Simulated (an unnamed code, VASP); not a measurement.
# Cross-check of Sb between VASP and the unnamed code

One calculation is typed for both programs; each brings its own data sets. How far apart do they land? The cell is taken from a series of runs on this material, whose earlier steps may have relaxed, scaled, displaced or heated it; both programs get it as it stands.

Program: the unnamed code. Level of theory: plane waves, with VASP 6.6.1 beside it; PBE. Results are calculated unless marked as measured.

## Step 1: Starting point

The cell holds 2 atoms: 2 Sb. Its edges and angles: a = 4.123 Å, b = 4.123 Å, c = 27.080 Å, α = 90.0°, β = 90.0°, γ = 120.0°. Vacuum lies along c.

## Step 2: unnamed code: zone-centre phonons, PBE

The unnamed code runs on its default PAW (the set named soft_2) files.

Second derivatives magnify differences that forces hide, and they need a tight electronic threshold.

Contents of input.yaml:

```yaml
crystal:
  lattice:
    - [4.1231052764, 0.0, 0.0]
    - [-2.0615526382, 3.5707139118, 0.0]
    - [0.0, 0.0, 27.08]
  atoms:
    - { symbol: Sb, position: [0.3333333333, 0.6666666667, 0.3994385647] }
    - { symbol: Sb, position: [0.6666666667, 0.3333333333, 0.3391138725] }
  periodic: [true, true, false]
kpoints:
  mp_grid: { grid: [9, 9, 1] }
hamiltonian:
  xc: pbe
scf:
  occupations: { method: fixed }
output:
  eigenvalues: true
phonons:
  method: dfpt
  dielectric: true
  raman: true
```

On the command line:

```sh
> dft run input.yaml --threads 8 --pin off --max-ram 14336MiB --backend cpu --events-out ev --progress --plain --runs-dir out
```

Numbers of over 12 decimals in the logs are rounded to 6 here.

Log:

```text
Warning: phonons.dielectric: true without phonons.rigid_motions: the static dielectric tensor ε⁰ will be withheld (ε∞, Z* and the rows of modes are given); for a crystal or a slab, whose only rigid motions are the translations, set phonons.rigid_motions: translations
Warning: crystal.symmetry: narrowed to the stabiliser of the run's FFT grids — unitary ops 12 → 6. A phonons.method: dfpt run fills in the rows of the dynamical matrix that it does not solve by its symmetry operations, which is exact only for operations that map its FFT grids onto themselves: filled in by any other, the frequencies could depend on the order in which like atoms are typed, or, by more than the grids' own error, on where the crystal sits among the grids' points. Excluded: 6 operations. The run can therefore solve more perturbations, solve them on more k-points, or both, and cost more. [rest of the remark cut]
Engine: dft, aarch64-unknown-linux-gnu
Pseudopotentials: kind: paw
Pseudopotential: Sb, paw, valence charge 15, recommended cutoff 420 eV (normal), Sb.paw
Functional definition: PBE
  parameter kappa = 0.804
  parameter beta = 0.066725
  exchange = pbe_x(kappa = kappa, mu = beta*pi^2/3)
  correlation = pbe_c(beta = beta)
Crystal: 2 atoms, lattice volume = 398.683 Å³
Basis set: ecut = 420 eV, 7687 PW (Γ), exchange–correlation on 60×60×384 points (8 copies of the dense FFT grid, shifted against one another)
Bands: 19, of which v1, the nominal top of the filled ones, is band 15 counted from 1 (14 counted from 0)
Symmetry: 12 space group operations
k-points: 25 of 81 (irreducible under 2 space group operations, time reversal used)
Non-local potential: Sb, projectors of the file, l = 0: 2, l = 1: 2, l = 2: 2, l = 3: 2
PAW form: soft (Blöchl's): semilocal exchange-correlation on the pseudo side does not see the compensation charge
PAW one-centre angular grid: Sb, 590 points (default); XC on 64 Gauss nodes
Initial density: superposition of atomic densities (neutral atoms: chi_scale 0, normalization atom), corrected by the library's trained network
Initial wavefunctions: pseudopotential atomic-orbital guess
Functional: x = pbe(κ = 0.804, μ = 0.219515), c = pbe(β = 0.066725)
SCF iter   1: F=—  HF=-12968.820832 eV  |F-HF|=—  |Δ(HF+E_count)|=         —  Δρ=6.48e-4  dr2=3.35e-3  ethr=1.77e-3  ⟨swp⟩=7.4  Hψ=2502  notcnv=0  defer=42
preconditioner: auto → Resta (q_TF=auto, 1.773 Å⁻¹)  ε∞=1.6  [insulator: Δε(μ)=1.331 eV  Ē_g=7.877 eV  n_scr=20 (ndim 8)  ℏωp=5.9 eV  f_vac=0.777  ε∞_Penn≈1.6  vacuum switching on, ρ_ref=4.5e-3 e/Å³]
SCF iter   2: F=—  HF=-12968.820509 eV  |F-HF|=—  |Δ(HF+E_count)|=   3.23e-4  Δρ=3.53e-4  dr2=8.06e-4  ethr=1.12e-5  ⟨swp⟩=4.3  Hψ=1388  notcnv=0  defer=49
SCF iter   3: F=—  HF=-12968.821364 eV  |F-HF|=—  |Δ(HF+E_count)|=   8.55e-4  Δρ=9.95e-5  dr2=3.53e-5  ethr=2.69e-6  ⟨swp⟩=3.2  Hψ=1039  notcnv=0  defer=49
SCF iter   4: F=—  HF=-12968.821383 eV  |F-HF|=—  |Δ(HF+E_count)|=   1.90e-5  Δρ=2.61e-5  dr2=3.43e-6  ethr=1.18e-7  ⟨swp⟩=3.0  Hψ=953  notcnv=0  defer=47
SCF iter   5: F=—  HF=-12968.821391 eV  |F-HF|=—  |Δ(HF+E_count)|=   7.89e-6  Δρ=5.48e-6  dr2=1.55e-7  ethr=1.14e-8  ⟨swp⟩=3.1  Hψ=759  notcnv=0  defer=46
SCF iter   6: F=—  HF=-12968.821427 eV  |F-HF|=—  |Δ(HF+E_count)|=   3.61e-5  Δρ=1.25e-6  dr2=8.50e-9  ethr=5.16e-10  ⟨swp⟩=3.3  Hψ=977  notcnv=0  defer=40
SCF iter   7: F=—  HF=-12968.821427 eV  |F-HF|=—  |Δ(HF+E_count)|=   3.36e-8  Δρ=1.65e-7  dr2=1.02e-10  ethr=2.83e-11  ⟨swp⟩=3.2  Hψ=881  notcnv=0  defer=39
SCF iter   8: F=-12968.821427 eV  HF=-12968.821427 eV  |F-HF|=7.28e-12  |Δ(HF+E_count)|=  2.95e-10  Δρ=3.41e-8  dr2=2.95e-12  ethr=1.00e-12  ⟨swp⟩=24.2  Hψ=4763  notcnv=0
SCF 1 converged in 8 iterations: F = -12968.821427 eV  dr2 = 2.95e-12
  greatest PAW one-centre occupation: 0.996 electrons in one spin orbital (limit 2), on the Sb atom at site 1 (counted from 0), in its partial waves of l = 2
NSCF: frozen V_eff on 2 k-points
DFPT response loops at Γ: preconditioner auto → none (the input reference at scf.mixing.eps_inf says where Resta's filter doesn't serve); β = 0.50; Broyden in place of MSR1
── the response to a field inside a basis, on 14×14×2 k-points: an SCF that follows is theirs, and a resumed run solves both again ──
Bands: 16, of which v1, the nominal top of the filled ones, is band 15 counted from 1 (14 counted from 0)
k-points: 105
Initial density: handed on by an earlier stage of this run
Initial wavefunctions: pseudopotential atomic-orbital guess (no wavefunctions were taken with the density)
Eigensolver: Dense (105 Hₖ)
SCF iter   1: F=—  HF=-12968.820953 eV  |F-HF|=—  |Δ(HF+E_count)|=         —  Δρ=3.83e-5  dr2=4.43e-6  ethr=1.00e-1
preconditioner: auto → Resta (q_TF=auto, 1.773 Å⁻¹)  ε∞=1.9  [insulator: Δε(μ)=1.323 eV  Ē_g=6.317 eV  n_scr=20 (ndim 8)  ℏωp=5.9 eV  f_vac=0.776  ε∞_Penn≈1.9  vacuum switching on, ρ_ref=2.9e-3 e/Å³]
SCF iter   2: F=—  HF=-12968.820954 eV  |F-HF|=—  |Δ(HF+E_count)|=   1.00e-6  Δρ=1.97e-5  dr2=1.12e-6  ethr=1.48e-8
SCF iter   3: F=—  HF=-12968.820955 eV  |F-HF|=—  |Δ(HF+E_count)|=   5.92e-7  Δρ=2.25e-6  dr2=2.25e-8  ethr=3.74e-9
SCF iter   4: F=—  HF=-12968.820955 eV  |F-HF|=—  |Δ(HF+E_count)|=   4.43e-9  Δρ=5.82e-7  dr2=1.35e-9  ethr=7.51e-11
SCF iter   5: F=-12968.820955 eV  HF=-12968.820955 eV  |F-HF|=6.91e-11  |Δ(HF+E_count)|=   1.03e-9  Δρ=1.34e-7  dr2=7.21e-11  ethr=4.49e-12
SCF 1 converged in 5 iterations: F = -12968.820955 eV  dr2 = 7.21e-11
  greatest PAW one-centre occupation: 0.996 electrons in one spin orbital (limit 2), on the Sb atom at site 0 (counted from 0), in its partial waves of l = 2
DFPT response loops at Γ: mixed as the last ones told, above
DFPT response loops at Γ: mixed as the last ones told, above
SCF converged after 8 iterations
Free energy (F): -12968.821427 eV
Harris-Foulkes:  -12968.821427 eV  (|F-HF|=7.28e-12)
Internal energy: -12968.821427 eV  (E = F + TS)
E sigma→0 (E₀):  -12968.821427 eV
Fermi energy:    -4.845333 eV
--- Per-component energies (eV) ---
  E_band       = -757.886151
  E_kinetic    = 412.480155
  E_local      = -34710.740392  (includes V_loc(G=0)·N_el)
  E_nonlocal   = 724.198624
  E_hartree    = 16997.752262
  E_xc         = -275.698303
  E_vxc        = -190.742816  (∫ρ·V_xc dr)
  E_paw        = -9150.502570  (= ΣΔE_a)
  E_vpaw       = -988.586191  (= ΣTr[D̂ρ^β])
  E_aug_tail   = -0.000003  (compensation charges beyond the density's cutoff)
  E_ewald      = 13033.688799
  E_smearing   = -0.000000  (= −TS)
  E_closure    = 0.000000  (closes the sum)
  Σ components = -12968.821427   (vs F -12968.821427, Δ=0.00e0)
--- Band table (eV; the first three rows and the last of 25) ---
  k-point 0: bands = [... 11 lower, -11.1337, -5.4164, -4.8453, -4.8453, -3.2611, -2.0511, -2.0511, -0.5316]
  k-point 1: bands = [... 11 lower, -11.1343, -5.9179, -5.3659, -5.1252, -2.7635, -2.0004, -1.7851, -0.3602]
  k-point 2: bands = [... 11 lower, -11.2449, -7.1996, -5.6556, -5.3333, -3.3570, -1.4004 (-1.4004°), -1.3457, -0.0380]
  k-point 24: bands = [... 11 lower, -12.0006, -7.5003, -7.4739, -5.6643, -2.5206, -2.3298, -0.9944, 0.9634]
  ° read free of the cell's end (the report's vacuum.weakly_bound_levels)
--- Phonons (Γ-DFPT): 4 representative perturbations + reference, on 25 of 81 k-points (Σ response iterations 17) ---
  ASR residual: 2.725e-5 → 0.000e0 eV/Å²; symmetrization residual: 4.503e-5 eV/Å²
  The last average, over the group as it would stand without the narrowing to the FFT grids, took up to 1.776e-15 eV/Å² of the zone centre's force constants
  ASR residual per site (eV/Å²): 2.61e-5 2.72e-5
  Γ frequencies (cm⁻¹): 0.00 0.00 0.00 158.96 158.96 198.40
  ε∞ (high-frequency dielectric tensor):
        3.587331    -0.000000     0.000000
       -0.000000     3.587331    -0.000000
        0.000000    -0.000000     1.167011
  α∞ (the layer's polarisability for a field applied outside it; Å, Gaussian; ε∞ is over the cell's 27.080 Å):
        5.575590    -0.000000     0.000000
       -0.000000     5.575590    -0.000000
        0.000000    -0.000000     0.359902
  ε⁰ (static dielectric tensor): not given — the deck does not say what the cell's rigid motions are, and on a molecule in a box or a wire the rigid rotations would enter the sum over the modes at Γ. For a crystal or a slab, whose only rigid motions are the translations, set phonons.rigid_motions: translations.
  Born effective charges Z* (e; rows j = field, columns β = displacement):
    site 0:
         0.00000    0.00000    0.00000
        -0.00000    0.00000    0.00000
         0.00000    0.00000    0.00000
    site 1:
         0.00000    0.00000   -0.00000
         0.00000   -0.00000   -0.00000
        -0.00000   -0.00000    0.00000
  Z* charge neutrality: 7.260e-3 e pre-enforcement
  solved inside a basis spanned on kpoints, on 14×14×2 k-points transformed towards the longest dipole: ε∞ is read to err by 1.5e-2, Z* by 2.0e-2 e (field_mesh: kpoints solves on kpoints)
  Raman tensors (in the event stream and the table raman_tensors.tsv): an entry may err by 5.9e-1 Å², one of the second-order susceptibility by 1.0e-19 pm/V (basis, points and sum rule); their sum over the sites missed zero by 1.421e-14 Å² ahead of its enforcement
  optical modes at Γ without the LO–TO term, one row a degenerate level:
      ω (cm⁻¹)  modes    IR ((D/Å)²/amu)  static Raman (Å⁴/amu)  depolarisation
        158.96      2             0.0000              1099.3898           0.750
        198.40      1             0.0000              1387.3653           0.119
```

It took 5 min on 8 threads of Arm Neoverse V1, shared host; peak memory 3.5 GiB.

(Part 1 of 3 ends here.)

[Lines on the potential files, build, host, timing and source positions are cut from VASP's logs without a mark.]

[Logs are printed without paths, hosts, clocks, repeated set-up lines and the standing remarks that a program may print on its own settings, such as how far it seeks lower states.]

[Hosts, paths, dates, database ids (printed as entryN), source tags and the programs' standing remarks are cut or masked in the printed files.]

[VASP runs that did not converge can be left out without a line of their own.]
